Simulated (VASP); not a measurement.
Here is a VASP 6.6.1 calculation.

File POSCAR:

```
CdSe
1.0
    0.0000000000      3.0702711986      3.0702711986
    3.0702711986      0.0000000000      3.0702711986
    3.0702711986      3.0702711986      0.0000000000
Cd Se
1 1
Direct
    0.0000000000      0.0000000000      0.0000000000
    0.2500000000      0.2500000000      0.2500000000
```

The input INCAR.step1:

```
  ALGO = Normal
  EDIFF = 1E-8
  ENCUT = 500
  GGA = PE
  ISMEAR = 0
  LASPH = True
  LCHARG = False
  LREAL = False
  LWAVE = True
  NELM = 60
  PREC = Accurate
  SIGMA = 0.01
```

INCAR.step2

```
  ALGO = Exact
  EDIFF = 1E-8
  ENCUT = 500
  GGA = PE
  ISMEAR = 0
  ISTART = 1
  LASPH = True
  LCHARG = False
  LOPTICS = True
  LREAL = False
  LWAVE = True
  NBANDS = 85
  NELM = 1
  PREC = Accurate
  SIGMA = 0.01
```

INCAR.step3

```
  ALGO = EVGW
  EDIFF = 1E-8
  ENCUT = 500
  ENCUTGW = 100
  GGA = PE
  ISMEAR = 0
  ISTART = 1
  LASPH = True
  LCHARG = False
  LREAL = False
  LWAVE = False
  NBANDS = 85
  NBANDSGW = 17
  NELMGW = 4
  NOMEGA = 48
  PREC = Accurate
  PRECFOCK = Fast
  SIGMA = 0.01
```

KPOINTS

```
k-points
0
Gamma
  4 4 4
```

Potentials or basis: VASP PAW PBE potentials, release 64 (Cd_GW, Se_GW).

Command:

```console
$ cat potpaw_PBE.64/Cd_GW/POTCAR potpaw_PBE.64/Se_GW/POTCAR > POTCAR
$ cp INCAR.step1 INCAR
$ mpirun -np 1 vasp_std > vasp.out
$ cp INCAR.step2 INCAR
$ mpirun -np 1 vasp_std > vasp.out
$ cp INCAR.step3 INCAR
$ mpirun -np 1 vasp_std > vasp.out
```

Task: Predict the quasiparticle gap.

Result: 1.39 eV.

Task: Estimate the least direct quasiparticle gap.

Result: 1.39 eV.

Task: What does it give for the band gap on the k mesh, mean-field level?

Result: 0.53 eV, direct.

Quasiparticle gap after each update of the energies (eV): 1.13, 1.31, 1.36, 1.39

Caveat: the k mesh is coarse (spacing up to 0.44 Å⁻¹), so the values aren't converged; screening cutoff and mesh are small and nothing is extrapolated, so the quasiparticle values aren't converged.

Cost: the VASP run behind this (2 atoms in its input) took 5.1 min of wall time on one MPI rank of Intel Xeon 6975P-C (Granite Rapids). The host was shared, so the time is rough.

A closer look at the VASP input:

There is a warning in the output of the VASP run above:

```
Automatic setting of frequency mesh for GW failed. Frequency mesh
properly not suitable for determining QP energies. Consider
increasing number of kpoints.
```

The frequency grid, with NOMEGA = 48 and OMEGAMAX left to VASP, is too coarse for a Kohn–Sham gap of 0.53 eV. The warning speaks of k-points, but it appears when OMEGAMAX/NOMEGA is more than about half the Kohn–Sham gap, and a denser frequency grid ends it on the same k mesh.

The run was repeated with these lines in the INCAR, and nothing else changed:

```
NOMEGA = 128
OMEGAMAX = 30
```

The warning no longer appears. A third run, with NOMEGA = 224, tests whether that is enough.

|  | first run | second run | third run |
| --- | --- | --- | --- |
| quasiparticle gap (eV) | 1.39 | 1.42 | 1.40 |

Here the coarse grid did little harm: the three gaps lie within 0.03 eV. That could only be known by checking. The k mesh, the bands and the response cutoff are unchanged, so this says nothing about their convergence.

All runs used VASP 6.6.1, the later ones in a build with local bug fixes that don't change this comparison. The second took 6.3 min on one core of an Intel Xeon 6975P-C, on a shared host.
